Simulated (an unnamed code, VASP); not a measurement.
# HfO2: VASP beside the unnamed code, part 3 of 3

Wanted: the spread between two codes on one cell, functional and k mesh. The cell is taken from a series of runs on this material, whose earlier steps may have relaxed, scaled, displaced or heated it; both programs get it as it stands.

VASP 6.6.1 and the unnamed code.

So far: Starting point; the unnamed code: zone-centre phonons, PBE, pair 1; VASP: zone-centre phonons, PBE, pair 1; Side by side.

**5. VASP: zone-centre phonons, PBE, pair 2**

Level of this step: PBE; plane waves and PAW (Hf_pv, O) (VASP).

Second derivatives magnify differences that forces hide, and they need a tight electronic threshold.

Input file INCAR:

```
SYSTEM = HfO2
PREC = Accurate
ENCUT = 600
EDIFF = 1E-08
NELM = 120
ISMEAR = 0
SIGMA = 0.01
LREAL = .FALSE.
ALGO = Normal
GGA = PE
NBANDS = 17
LASPH = .TRUE.
LORBIT = 11
LWAVE = .FALSE.
LCHARG = .FALSE.
ISIF = 2
LDIPOL = .TRUE.
IDIPOL = 3
DIPOL = 0.5 0.5 0.348
LVHAR = .TRUE.
IBRION = 8
GGA_COMPAT = .FALSE.
EFERMI = MIDGAP
NELMDL = -8
KPAR = 2
```

Input file POSCAR:

```
HfO2
1.0
    3.1181450886      0.0000000000      0.0000000000
   -1.5590725443      2.8084085738      0.0000000000
    0.0000000000      0.0000000000     28.7000000000
Hf O
1 2
Direct
    0.3330113030      0.6660226061      0.3484320557
    0.6668276818      0.3336553637      0.3887514364
    0.6668276818      0.3336553637      0.3081126750
```

Input file KPOINTS:

```
Automatic mesh
0
Gamma
12 12 1
0 0 0
```

Potentials, in the order of the species: Hf_pv and O (PBE family, release 64).

Launch:

```console
$ mpirun -np 2 vasp_std
```

Numbers of over 12 decimals in the logs are rounded to 6 here.

The program printed:

```text
[... set-up lines as in an earlier step ...]
 entering main loop
       N       E                     dE             d eps       ncg     rms          rms(c)
DAV:   1     0.150772846522E+03    0.15077E+03   -0.10756E+04  1806   0.107E+03
DAV:   2    -0.111713763897E+02   -0.16194E+03   -0.15472E+03  2033   0.220E+02
DAV:   3    -0.334444906794E+02   -0.22273E+02   -0.22199E+02  1764   0.853E+01
DAV:   4    -0.338674345294E+02   -0.42294E+00   -0.42148E+00  2226   0.128E+01
[...]
DAV:  28    -0.280625386066E+02   -0.24033E-07    0.31790E-10  1413   0.478E-05    0.254E-05
DAV:  29    -0.280625386207E+02   -0.14124E-07    0.37732E-10  1099   0.375E-05    0.425E-06
DAV:  30    -0.280625386284E+02   -0.76350E-08    0.44069E-10  1054   0.228E-05
   1 F= -.28062539E+02 E0= -.28062539E+02  d E =0.000000E+00
 Linear response reoptimize wavefunctions to high precision
DAV:   1    -0.280625386312E+02   -0.28435E-08    0.44756E-10  1427   0.179E-05
DAV:   2    -0.280625386313E+02   -0.34561E-10    0.45262E-10   938   0.284E-06
 Linear response DOF=           6
 Linear response progress:
[...]
RMM:  12    -0.361112469609E+00   -0.22300E-07    0.49205E-09  2733   0.540E-05    0.638E-05
RMM:  13    -0.361112522637E+00   -0.53029E-07   -0.37843E-09  2730   0.386E-05    0.209E-05
RMM:  14    -0.361112520912E+00    0.17255E-08   -0.30438E-08  2721   0.371E-05    0.738E-06
 first order change of Fermi-energy  -0.75938E+00
 force on displaced ion       2 direction 2 :  -0.000  -0.818   0.716
 Linear response progress:
  Degree of freedom:   6/  6
       N       E                     dE             d eps       ncg     rms          rms(c)
RMM:   1    -0.413826465027E+00   -0.41383E+00    0.22819E-01  3548   0.397E+00
RMM:   2    -0.388932065672E+00    0.24894E-01   -0.12251E-02  2380   0.755E-01    0.675E-01
RMM:   3    -0.389364791998E+00   -0.43273E-03   -0.69108E-03  2208   0.449E-01    0.441E-01
RMM:   4    -0.389419142527E+00   -0.54351E-04   -0.32815E-03  2222   0.317E-01    0.274E-01
[...]
RMM:  22    -0.389866880941E+00   -0.41871E-07    0.60622E-08  2507   0.164E-05    0.667E-07
RMM:  23    -0.389866910238E+00   -0.29297E-07    0.60426E-08  2410   0.138E-05    0.209E-07
RMM:  24    -0.389866921101E+00   -0.10864E-07    0.59887E-08  2367   0.119E-05    0.916E-08
 first order change of Fermi-energy  -0.24556E+01
 force on displaced ion       2 direction 3 :   0.000   0.872 -18.473
 Linear response finished
```

OUTCAR, selected parts (step 5):

```text
  Total       -2.0551829     -3.8971210     -0.4213940      0.0000000      0.0000000      0.0000000
  in kB      -13.1015460    -24.8436824     -2.6863368      0.0000000      0.0000000      0.0000000
  external PRESSURE =     -13.5438551 kB  Pullay stress =       0.0000000 kB

 POSITION                                       TOTAL-FORCE (eV/Angst)
 -----------------------------------------------------------------------------------
     -0.00000      1.87046     10.00000        -0.000000     -0.019870      0.000000
      1.55907      0.93704     11.15717         0.000000      0.009935     -0.146437
      1.55907      0.93704      8.84283         0.000000      0.009935      0.146437
 -----------------------------------------------------------------------------------
    total drift:                                0.000001      0.000498     -0.000105

[... 1 part as in an earlier step ...]

[... 1 further part left out ...]
```

**6. The unnamed code: zone-centre phonons, PBE, pair 2**

The same cell, functional and mesh now go to the unnamed code, which takes its cutoff from its data sets.

The cell is taken from a series of runs on this material, whose earlier steps may have relaxed, scaled, displaced or heated it; both programs get it as it stands.

Input file input.yaml:

```yaml
crystal:
  lattice:
    - [3.1181450886, 0.0, 0.0]
    - [-1.5590725443, 2.8084085738, 0.0]
    - [0.0, 0.0, 28.7]
  atoms:
    - { symbol: Hf, position: [0.333011303, 0.6660226061, 0.3484320557] }
    - { symbol: O, position: [0.6668276818, 0.3336553637, 0.3887514364] }
    - { symbol: O, position: [0.6668276818, 0.3336553637, 0.308112675] }
  periodic: [true, true, false]
kpoints:
  mp_grid: { grid: [12, 12, 1] }
hamiltonian:
  xc: pbe
  pseudopotentials: { kind: paw, paw: { folder: soft_1 } }
scf:
  occupations: { method: fixed }
output:
  eigenvalues: true
phonons:
  method: dfpt
```

Launch:

```console
$ dft run input.yaml --threads 4 --pin off --max-ram 16384MiB --backend cpu --events-out ev --progress --plain --runs-dir out
```

The program printed:

```text
[...]
Crystal: 3 atoms, lattice volume = 251.327 Å³
Basis set: ecut = 420 eV, 4927 PW (Γ), exchange–correlation on 48×48×384 points (8 copies of the dense FFT grid, shifted against one another)
Bands: 23, of which v1, the nominal top of the filled ones, is band 19 counted from 1 (18 counted from 0)
Symmetry: 4 space group operations
[...]
k-point 2: bands = [... 15 lower, -10.6759, -10.0981, -10.0293, -8.0155, -4.6998, -2.7674, -2.2473, -1.7559]
  k-point 42: bands = [... 15 lower, -11.0285, -10.0976, -9.8691, -8.0234, -6.0674, -2.5508, -1.5375, -0.4521]
[...]
ASR residual: 6.049e-5 → 0.000e0 eV/Å²; symmetrization residual: 3.933e-6 eV/Å²
[...]
ASR residual per site (eV/Å²): 2.22e-5 2.67e-5 6.05e-5
  Γ frequencies (cm⁻¹): -241.17 -228.75 0.00 0.00 0.00 327.86 338.99 514.15 679.27
[...]
[key lines of the parts left out:]
SCF converged after 13 iterations
Free energy (F): -16860.141399 eV
Fermi energy:    -7.940286 eV
```

Wall time 67 s (4 threads of Arm Neoverse V2, shared host); peak memory 1.2 GiB.

**7. Comparison**

What differs besides the data sets and the points named for the pairs above, as far as they apply: the data sets hold 38 valence electrons in the unnamed code (on its PAW soft_1 files) and 22 in VASP. Total energies have different zeros and are not compared.

Both answers:

```tsv
quantity	unnamed code	VASP	difference
frequency 8 of the sorted lists (cm⁻¹)	514.1	468.1	+46.1
```

That frequency is where the two lists differ most. Here are all the zone-centre modes by rising frequency (cm⁻¹; imaginary ones negative). Three are rigid translations and should lie at zero:

```tsv
program	modes
unnamed code	-241.2, -228.8, 0.0, 0.0, 0.0, 327.9, 339.0, 514.1, 679.3
VASP	-248.0, -234.2, -41.8, -0.2, -0.1, 321.7, 333.4, 468.1, 678.0
```

Not compared: the zone-centre modes one by one (VASP has an acoustic mode far from zero). Where the cell holds vacuum, a pressure given here is an average over it and none of the material.

**8. Outcome**

```
difference in frequency 8 of the sorted lists (zone-centre phonons, PBE, pair 1) : 46 cm⁻¹
difference in frequency 8 of the sorted lists (zone-centre phonons, PBE, pair 2) : 46 cm⁻¹
```

The difference in frequency 8 of the sorted lists is 46 cm⁻¹ (zone-centre phonons, PBE, pair 1). The data sets hold unlike numbers of valence electrons (38 in the unnamed code and 22 in VASP), so part of the differences may come from the potentials. What causes the difference of the zone-centre phonons, PBE, pair 1 pair stays open here. What causes the difference of the zone-centre phonons, PBE, pair 2 pair stays open here. 1 further pair of this series is not shown here. How closely two codes agree says nothing of how well the functional describes the real material.

**Rerun: the dipole correction in a response run**

Step 3, named below, is in an earlier part.

The input of VASP's phonon run in step 3 combines linear response (IBRION = 8) with the dipole correction (LDIPOL). VASP doesn't warn of that, but in this version the combination can spoil the modes that move atoms along the normal. The modes show it: a free slab can be moved in any direction at no cost, so three of them must be zero, yet only two lie within 10 cm⁻¹ of zero.

The rerun leaves the dipole correction out. Changes to INCAR:

```diff
-LDIPOL = .TRUE.
-IDIPOL = 3
-DIPOL = 0.5 0.5 0.348
-LVHAR = .TRUE.
-KPAR = 2
+KPAR = 8
```

KPAR shares the k points among the ranks. Before and after:

| run | LDIPOL |
| --- | --- |
| first run | on |
| rerun | off |
| finite displacements | on |

The modes in cm⁻¹, with imaginary ones negative and each column sorted, so that a row need not be the same vibration throughout:

| no. | first run | rerun | finite displacements | unnamed code, unchanged |
| --- | --- | --- | --- | --- |
| 1 | -246.7 | -246.7 | -246.2 | -239.2 |
| 2 | -238.8 | -237.9 | -237.9 | -231.3 |
| 3 | -41.8 | -0.1 | -0.1 | 0.0 |
| 4 | -0.1 | -0.1 | 0.0 | 0.0 |
| 5 | -0.1 | 0.2 | 0.1 | 0.0 |
| 6 | 320.5 | 320.5 | 320.7 | 327.3 |
| 7 | 333.4 | 333.4 | 333.3 | 339.1 |
| 8 | 467.8 | 505.7 | 511.3 | 513.9 |
| 9 | 677.8 | 677.3 | 677.3 | 679.3 |

Finite displacements (IBRION = 6) are an independent check, and do work with the dipole correction. Row by row, the rerun and that check differ by at most 5.7 cm⁻¹. The first run was on 2 MPI ranks of Intel Xeon 6975P-C (Granite Rapids), shared host. The new runs used another build of VASP 6.6.1, on 8 MPI ranks of AMD EPYC (Zen 3) in a virtual machine, shared host.

Other runs of this study shared this setting, and were rerun too (modes are numbered from the lowest):

| run | quantity | first | rerun |
| --- | --- | --- | --- |
| PBE phonon run, first cell vector 3.118 Å (step 5) | mode 3 (cm⁻¹) | -41.8 | -0.2 |
|  | mode 8 (cm⁻¹) | 468.1 | 506.0 |

Row by row, the first run and the rerun differ most at no. 3 (-41.8 against -0.1 cm⁻¹) and no. 8 (467.8 against 505.7 cm⁻¹). Row by row, the rerun and the unnamed code differ most at no. 1 (-246.7 against -239.2 cm⁻¹), no. 6 (320.5 against 327.3 cm⁻¹) and no. 8 (505.7 against 513.9 cm⁻¹). These values supersede the first ones. Other numbers and conclusions above still rest on the first settings, and may be off too.

[Lines on the potential files, build, host, timing and source positions are cut from VASP's logs without a mark.]

[Logs are printed without paths, hosts, clocks, repeated set-up lines and the standing remarks that a program may print on its own settings, such as how far it seeks lower states.]

[Hosts, paths, dates, database ids (printed as entryN), source tags and the programs' standing remarks are cut or masked in the printed files.]

[VASP runs that did not converge can be left out without a line of their own.]
